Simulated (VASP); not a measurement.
# Ir in VASP: a series of runs

Runs on Ir. Level: LDA. Tasks: relaxation of the atoms, single point.

Everything below comes from runs of VASP 6.6.1. Logs are shortened: lines on timing, memory, paths and dates and some standing lists are left out, and cuts for length are marked.

**1. The cell of the first run**

The cell holds a slab with vacuum, 5 atoms: a = 2.695 Å, b = 2.695 Å, c = 24.803 Å, α = 90.00°, β = 90.00°, γ = 120.00°.

**2. Relaxation of the atoms, LDA**

INCAR

```
  ALGO = Normal
  DIPOL = 0.5 0.5 0.500
  EDIFF = 1E-6
  EDIFFG = -0.01
  ENCUT = 520
  GGA = CA
  IBRION = 2
  IDIPOL = 3
  ISIF = 2
  ISMEAR = -1
  LASPH = T
  LCHARG = F
  LDIPOL = T
  LREAL = F
  LWAVE = F
  NELM = 80
  NSW = 60
  PREC = Accurate
  SIGMA = 0.08
```

KPOINTS

```
k-points
0
Gamma
  15 15 1
```

POSCAR

```
Ir
1.0
    2.6954010160      0.0000000000      0.0000000000
   -1.3477005080      2.3342857532      0.0000000000
    0.0000000000      0.0000000000     24.8031000000
Ir
5
Direct
    0.8333333330      0.1666666670      0.3225394639
    0.1666666670      0.8333333330      0.4112697317
    0.5000000000      0.5000000000      0.5000000000
    0.8333333330      0.1666666670      0.5887302683
    0.1666666670      0.8333333330      0.6774605361
```

Potentials or basis: VASP PAW LDA potentials, release 64 (Ir).

Command:

```
> cat potpaw_LDA.64/Ir/POTCAR > POTCAR
> mpirun -np 1 vasp_std > vasp.out
```

OUTCAR:

```text
EDIFF = 1E-6
   EDIFFG = -0.01
   ENCUT = 520
   GGA = CA
   IBRION = 2
   ISIF = 2
   ISMEAR = -1
   LASPH = T
   LREAL = F
   NELM = 80
   NSW = 60
   PREC = Accurate

 ion  position               nearest neighbor table
   1  0.833  0.167  0.323-   2 2.70   2 2.70   2 2.70
   2  0.167  0.833  0.411-   1 2.70   1 2.70   1 2.70   3 2.70   3 2.70   3 2.70
   3  0.500  0.500  0.500-   2 2.70   4 2.70   4 2.70   2 2.70   2 2.70   4 2.70
   4  0.833  0.167  0.589-   5 2.70   5 2.70   5 2.70   3 2.70   3 2.70   3 2.70
   5  0.167  0.833  0.677-   4 2.70   4 2.70   4 2.70

  LATTYP: Found a hexagonal cell.
 ALAT       =     2.6954010160
 C/A-ratio  =     9.2020073647

  Lattice vectors:

 A1 = (   2.6954010160,   0.0000000000,   0.0000000000)
 A2 = (  -1.3477005080,   2.3342857532,   0.0000000000)
 A3 = (   0.0000000000,   0.0000000000,  24.8031000000)

Analysis of symmetry for initial positions (statically):
=====================================================================
 Subroutine PRICEL returns:
 Original cell was already a primitive cell.

 Routine SETGRP: Setting up the symmetry group for a
 hexagonal supercell.

 Subroutine GETGRP returns: Found 12 space group operations
 (whereof  4 operations were pure point group operations)
 out of a pool of 24 trial point group operations.

The static configuration has the point symmetry C_2h.
 The point group associated with its full space group is D_3d.

Analysis of symmetry for dynamics (positions and initial velocities):
=====================================================================
 Subroutine PRICEL returns:
 Original cell was already a primitive cell.

 Routine SETGRP: Setting up the symmetry group for a
 hexagonal supercell.

 Subroutine GETGRP returns: Found 12 space group operations
 (whereof  4 operations were pure point group operations)
 out of a pool of 24 trial point group operations.

The dynamic configuration has the point symmetry C_2h.
 The point group associated with its full space group is D_3d.

 Subroutine INISYM returns: Found 12 space group operations
 (whereof  4 operations are pure point group operations),
 and found     1 'primitive' translations

----------------------------------------------------------------------------------------

                                     Primitive cell

  volume of cell :     156.0570

  direct lattice vectors                    reciprocal lattice vectors
     2.695401016  0.000000000  0.000000000     0.371002309  0.214198283  0.000000000
    -1.347700508  2.334285753  0.000000000     0.000000000  0.428396566  0.000000000
     0.000000000  0.000000000 24.803100000     0.000000000  0.000000000  0.040317541

  length of vectors
     2.695401016  2.695401016 24.803100000     0.428396566  0.428396566  0.040317541

  position of ions in fractional coordinates (direct lattice)
     0.833333333  0.166666667  0.322539464
     0.166666667  0.833333333  0.411269732
     0.500000000  0.500000000  0.500000000
     0.833333333  0.166666667  0.588730268
     0.166666667  0.833333333  0.677460536

  ion indices of the primitive-cell ions
   primitive index   ion index
                 1           1
                 2           2
                 3           3
                 4           4
                 5           5

----------------------------------------------------------------------------------------

 KPOINTS: k-points

Automatic generation of k-mesh.
 Grid dimensions read from file:
 generate k-points for:   15   15    1

 Generating k-lattice:

  Cartesian coordinates                     Fractional coordinates (reciprocal lattice)
     0.024733487  0.014279886  0.000000000     0.066666667 -0.000000000  0.000000000
     0.000000000  0.028559771  0.000000000     0.000000000  0.066666667  0.000000000
     0.000000000  0.000000000  0.040317541     0.000000000  0.000000000  1.000000000

  Length of vectors
     0.028559771  0.028559771  0.040317541

  Shift w.r.t. Gamma in fractional coordinates (k-lattice)
     0.000000000  0.000000000  0.000000000

 Subroutine IBZKPT returns following result:
 ===========================================

 Found     27 irreducible k-points:

 Following reciprocal coordinates:
            Coordinates               Weight
  0.000000  0.000000  0.000000      1.000000
  0.066667 -0.000000  0.000000      6.000000
  0.133333  0.000000  0.000000      6.000000
  0.200000  0.000000  0.000000      6.000000
  0.266667  0.000000  0.000000      6.000000
  0.333333 -0.000000  0.000000      6.000000
[... 16 lines left out ...]
  0.333333  0.200000  0.000000     12.000000
  0.400000  0.200000  0.000000      6.000000
 [... further k-points ...]
   k-points           NKPTS =     27   k-points in BZ     NKDIM =     27   number of bands    NBANDS=     27
   number of dos      NEDOS =    301   number of ions     NIONS =      5
   total plane-waves  NPLWV =  76800
   dimension x,y,z NGX =    20 NGY =   20 NGZ =  192
   dimension x,y,z NGXF=    40 NGYF=   40 NGZF=  384
   ions per type =               5
   NGX,Y,Z   is equivalent  to a cutoff of  12.34, 12.34, 12.87 a.u.
   NGXF,Y,Z  is equivalent  to a cutoff of  24.67, 24.67, 25.74 a.u.
 SYSTEM =  unknown system
   PREC   = accura    normal or accurate (medium, high low for compatibility)
   ISTART =      0    job   : 0-new  1-cont  2-samecut
   ICHARG =      2    charge: 1-file 2-atom 10-const
   ISPIN  =      1    spin polarized calculation?
   LNONCOLLINEAR =      F non collinear calculations
   LSORBIT =      F    spin-orbit coupling
   LASPH  =      T    aspherical Exc in radial PAW
   ENCUT  =  520.0 eV  38.22 Ry    6.18 a.u.   5.01  5.01 46.12*2*pi/ulx,y,z
   NELM   =     80;   NELMIN=  2; NELMDL= -5     # of ELM steps
   EDIFF  = 0.1E-05   stopping-criterion for ELM
   LREAL  =      F    real-space projection
   EDIFFG = -.1E-01   stopping-criterion for IOM
   NSW    =     60    number of steps for IOM
   IBRION =      2    ionic relax: 0-MD 1-quasi-New 2-CG
   NFREE  =      1    steps in history (QN), initial steepest desc. (CG)
   ISIF   =      2    stress and relaxation
   ISYM   =      2    0-nonsym 1-usesym 2-fastsym
   POTIM  = 0.5000    time-step for ionic-motion
   TEBEG  =    0.0;   TEEND  =   0.0 temperature during run
   PSTRESS=    0.0 pullay stress
   NELECT =      45.0000    total number of electrons
   NUPDOWN=      -1.0000    fix difference up-down
   EMIN   =  10.00;   EMAX   =-10.00  energy-range for DOS
   EFERMI =   0.00;   METHOD = LEGACY
   ISMEAR =    -1;   SIGMA  =   0.08  broadening in eV -4-tet -1-fermi 0-gaus
   EFERMI_NEDOS =   21; number of points for ismear=-14 and -15
   IALGO  =     38    algorithm
   IMIX   =      4    mixing-type and parameters
     AMIX     =   0.40;   BMIX     =  1.00
     AMIX_MAG =   1.60;   BMIX_MAG =  1.00
  volume/ion in A,a.u.               =      31.21       210.62
  Fermi-wavevector in a.u.,A,eV,Ry     =   1.081561  2.043855 15.915758  1.169775
  Thomas-Fermi vector in A             =   2.217581
   LORBIT       =      0    0 simple, 1 ext, 2 COOP (PROOUT), +10 PAW based schemes
   GGA     = CA    functional components
   LHFCALC =     F    Hartree Fock is set to
   AEXX    =    0.0000 exact exchange contribution
   IVDW    =     0    specifies the selected vdW correction
   LEPSILON=     F    determine dielectric tensor
   LRPA    =     F    only Hartree local field effects (RPA)
 conjugate gradient relaxation of ions
 non-spin polarized calculation
  energy-cutoff  :      520.00
  volume of cell :      156.06
 maximum number of plane-waves:      4257
 NGX is ok and might be reduce to    20
   NGX =  9   NGY =  9   NGZ = 93

--------------------------------------- Ionic step        1  -------------------------------------------

 number of electron      44.9999999 magnetization

 Free energy of the ion-electron system (eV)
  ---------------------------------------------------
  ext. energy  EPLUGINS =         0.00000000
  ---------------------------------------------------
  free energy    TOTEN  =       -49.47440791 eV

  energy without entropy =      -49.36751586  energy(sigma->0) =      -49.42096189

------------------------ aborting loop because EDIFF is reached ----------------------------------------

  FORCE on cell =-STRESS in cart. coord.  units (eV):
  Direction    XX          YY          ZZ          XY          YZ          ZX
  --------------------------------------------------------------------------------------
  -------------------------------------------------------------------------------------
  Total       -4.2609570     -4.2609570     -2.0731218     -0.0000000     -0.0000000      0.0000000
  in kB      -43.7455984    -43.7455984    -21.2839397     -0.0000000     -0.0000000      0.0000000
  external PRESSURE =     -36.2583788 kB  Pullay stress =       0.0000000 kB
[... 102 lines left out ...]
  energy  without entropy=      -49.3843616752  energy(sigma->0) =      -49.43652344

--------------------------------------- Ionic step        4  -------------------------------------------

 number of electron      45.0000001 magnetization

 dipolmoment           0.000000      0.000000      0.000000 electrons x Angstroem

------------------------ aborting loop because EDIFF is reached ----------------------------------------

  FORCE on cell =-STRESS in cart. coord.  units (eV):
  Direction    XX          YY          ZZ          XY          YZ          ZX
  --------------------------------------------------------------------------------------
  -------------------------------------------------------------------------------------
  Total       -3.7869389     -3.7869389     -0.9187983     -0.0000000      0.0000000      0.0000000
  in kB      -38.8790382    -38.8790382     -9.4329468     -0.0000000      0.0000000      0.0000000
  external PRESSURE =     -29.0636744 kB  Pullay stress =       0.0000000 kB
[... 24 lines left out ...]
  energy  without entropy=      -49.3860620001  energy(sigma->0) =      -49.43805530

--------------------------------------- Ionic step        5  -------------------------------------------

 number of electron      45.0000001 magnetization

 dipolmoment           0.000000      0.000000     -0.000000 electrons x Angstroem

 Free energy of the ion-electron system (eV)
  ---------------------------------------------------
  ext. energy  EPLUGINS =         0.00000000
  ---------------------------------------------------
  free energy    TOTEN  =       -49.49170010 eV

  energy without entropy =      -49.38860663  energy(sigma->0) =      -49.44015337

 E-fermi :   1.4357     XC(G=0):  -7.1446

 val. band max:        1.4355491124   @ k =   0.2667   0.2667   0.0000
 cond. band min:       1.4541253299   @ k =   0.3333   0.1333   0.0000
 fundamental gap:      0.0185762175
 Fermi energy:         1.4357494229

 k-point     1 :       0.0000    0.0000    0.0000
  band No.  band energies     occupation
      1      -9.4890      2.00000
      2      -8.4472      2.00000
      3      -7.1968      2.00000
      4      -6.6423      2.00000
      5      -6.5544      2.00000
      6      -2.8565      2.00000
[... 709 lines left out ...]
     26       5.9537      0.00000
     27       6.2773      0.00000

 [... further k-points ...]

------------------------ aborting loop because EDIFF is reached ----------------------------------------

 vacuum level on the upper side and lower side of the slab       (xc-potential included)        -0.013        -0.013

  FORCE on cell =-STRESS in cart. coord.  units (eV):
  Direction    XX          YY          ZZ          XY          YZ          ZX
  --------------------------------------------------------------------------------------
  -------------------------------------------------------------------------------------
  Total       -3.5336755     -3.5336755     -0.0181274     -0.0000000     -0.0000000      0.0000000
  in kB      -36.2788804    -36.2788804     -0.1861074     -0.0000000     -0.0000000      0.0000000
  external PRESSURE =     -24.2479560 kB  Pullay stress =       0.0000000 kB

 VOLUME and BASIS-vectors are now :
 -----------------------------------------------------------------------------
  energy-cutoff  :      520.00
  volume of cell :      156.06
      direct lattice vectors                 reciprocal lattice vectors
     2.695401016  0.000000000  0.000000000     0.371002309  0.214198283  0.000000000
    -1.347700508  2.334285753  0.000000000     0.000000000  0.428396566  0.000000000
     0.000000000  0.000000000 24.803100000     0.000000000  0.000000000  0.040317541
[... 11 lines left out ...]
  FREE ENERGIE OF THE ION-ELECTRON SYSTEM (eV)
  ---------------------------------------------------
  free  energy   TOTEN  =       -49.4917001046 eV

  energy  without entropy=      -49.3886066283  energy(sigma->0) =      -49.44015337

 reached required accuracy - stopping structural energy minimisation

 vacuum level on the upper side and lower side of the slab         7.296         7.296
```

Wall time 11 min (1 thread of Intel Xeon Platinum 8488C (Sapphire Rapids), shared host); peak memory 0.26 GiB.

Results:

```
Free energy                  : -49.4917 eV
Energy gained by relaxing    : 3.5 meV/atom
Ionic steps                  : 5
Largest force after relaxing : 0.007 eV/Å
```

Forces on the atoms (eV/Å):
```
Ir   0.000  0.000 -0.006
Ir   0.000  0.000  0.007
Ir   0.000  0.000  0.000
Ir   0.000  0.000 -0.007
Ir   0.000  0.000  0.006
```

The path:
| step | energy change (eV) | largest force (eV/Å) | pressure (GPa) |
| --- | --- | --- | --- |
| 1 | 0.0000 | 0.4284 | -3.63 |
| 2 | -0.0138 | 0.1836 | -2.96 |
| 3 | -0.0143 | 0.0955 | -3.06 |
| 4 | -0.0156 | 0.0722 | -2.91 |
| 5 | -0.0173 | 0.0068 | -2.42 |

Final structure:
```yaml
crystal:
  lattice:
    - [2.69540, 0.00000, 0.00000]
    - [-1.34770, 2.33429, 0.00000]
    - [0.00000, 0.00000, 24.80310]
  atoms:
    - { symbol: Ir, position: [0.83333, 0.16667, 0.32404] }
    - { symbol: Ir, position: [0.16667, 0.83333, 0.41116] }
    - { symbol: Ir, position: [0.50000, 0.50000, 0.50000] }
    - { symbol: Ir, position: [0.83333, 0.16667, 0.58884] }
    - { symbol: Ir, position: [0.16667, 0.83333, 0.67596] }
```

Levels at points of the mesh, in eV from the Fermi level:
```tsv
k point	band 18	band 19	band 20	band 21	band 22	band 23	band 24	band 25	band 26	band 27
(0.00, 0.00, 0.00)	-3.12	-2.72	-1.23	-1.23	-1.13	-1.13	-0.54	-0.54	-0.50	0.12
```

Caveat: the bands computed are all filled at some k points, so no gap is given; spin-orbit coupling is left out, which moves the levels of the heavy elements.

**3. Single point, LDA**

INCAR

```
SYSTEM = Ir
PREC = Accurate
ENCUT = 400
EDIFF = 1E-6
ISMEAR = -1
SIGMA = 0.08
LREAL = .FALSE.
LASPH = .TRUE.
NELM = 120
ALGO = Normal
ISIF = 2
LWAVE = .FALSE.
LCHARG = .FALSE.
LDIPOL = .TRUE.
IDIPOL = 3
DIPOL = 0.5 0.5 0.500
NBANDS = 30
GGA_COMPAT = .FALSE.
NELMDL = -8
```

KPOINTS

```
Automatic mesh
0
G
  15 15 1
  0 0 0
```

POSCAR

```
Ir
1.0
    2.6954010160      0.0000000000      0.0000000000
   -1.3477005080      2.3342857532      0.0000000000
    0.0000000000      0.0000000000     24.8031000000
Ir
5
Direct
    0.8333333333      0.1666666667      0.3246532189
    0.1666666667      0.8333333333      0.4114604757
    0.5000000000      0.5000000000      0.4999999993
    0.8333333333      0.1666666667      0.5885395247
    0.1666666667      0.8333333333      0.6753467814
```

Potentials or basis: VASP PAW LDA potentials, release 64 (Ir).

Command:

```
> cat potpaw_LDA.64/Ir/POTCAR > POTCAR
> mpirun -np 1 vasp_std > vasp.out
```

Wall time 4.4 min (1 thread of Intel Xeon 8259CL, shared host); peak memory 0.21 GiB.

The run converged. Its results:

| Property | Result |
| --- | --- |
| Free energy | -49.4889 eV |
| Largest force | 0.113 eV/Å |

Forces on the atoms (eV/Å):
```
Ir   0.000  0.000 -0.113
Ir   0.000  0.000  0.004
Ir   0.000  0.000  0.000
Ir   0.000  0.000 -0.004
Ir   0.000  0.000  0.113
```

Levels at points of the mesh, in eV from the Fermi level:
```
           k point  band 20  band 21  band 22  band 23  band 24  band 25
(0.00, 0.00, 0.00)    -1.24    -1.24    -1.15    -1.15    -0.55    -0.55
```

Caveat: spin-orbit coupling is left out, which moves the levels of the heavy elements.

A second look at the settings:

The output of one of the VASP runs behind these results (Ir, LDA, 15×15×1 mesh) holds a warning:

```
Your highest band is occupied at some k-points! Unless you are
performing a calculation for an insulator or semiconductor, without
unoccupied bands, you have included TOO FEW BANDS!! Please increase
the parameter NBANDS in file INCAR to ensure that the highest band
is unoccupied at all k-points. It is always recommended to include
a few unoccupied bands to accelerate the convergence of
molecular-dynamics runs (even for insulators or semiconductors),
since the presence of unoccupied bands improves wavefunction
prediction and helps to suppress 'band-crossings'.
```

With 27 bands the highest one wasn't always empty. A run without an empty band can't tell whether further states should be occupied, and if they should, its results are off.

So the calculation was run again with this line in the INCAR, all else as before:

```
NBANDS = 38
```

The warning no longer appears.

|  | first run | second run |
| --- | --- | --- |
| energy per atom, σ → 0 (eV) | -9.8880 | -9.8880 |
| pressure (GPa) | -2.42 | -2.44 |

Here the values hardly move, which could only be known by checking.

Both runs used VASP 6.6.1, the later one in a build with local bug fixes. The second took 6.4 min on one core of an Intel Xeon 6975P-C, on a shared host.
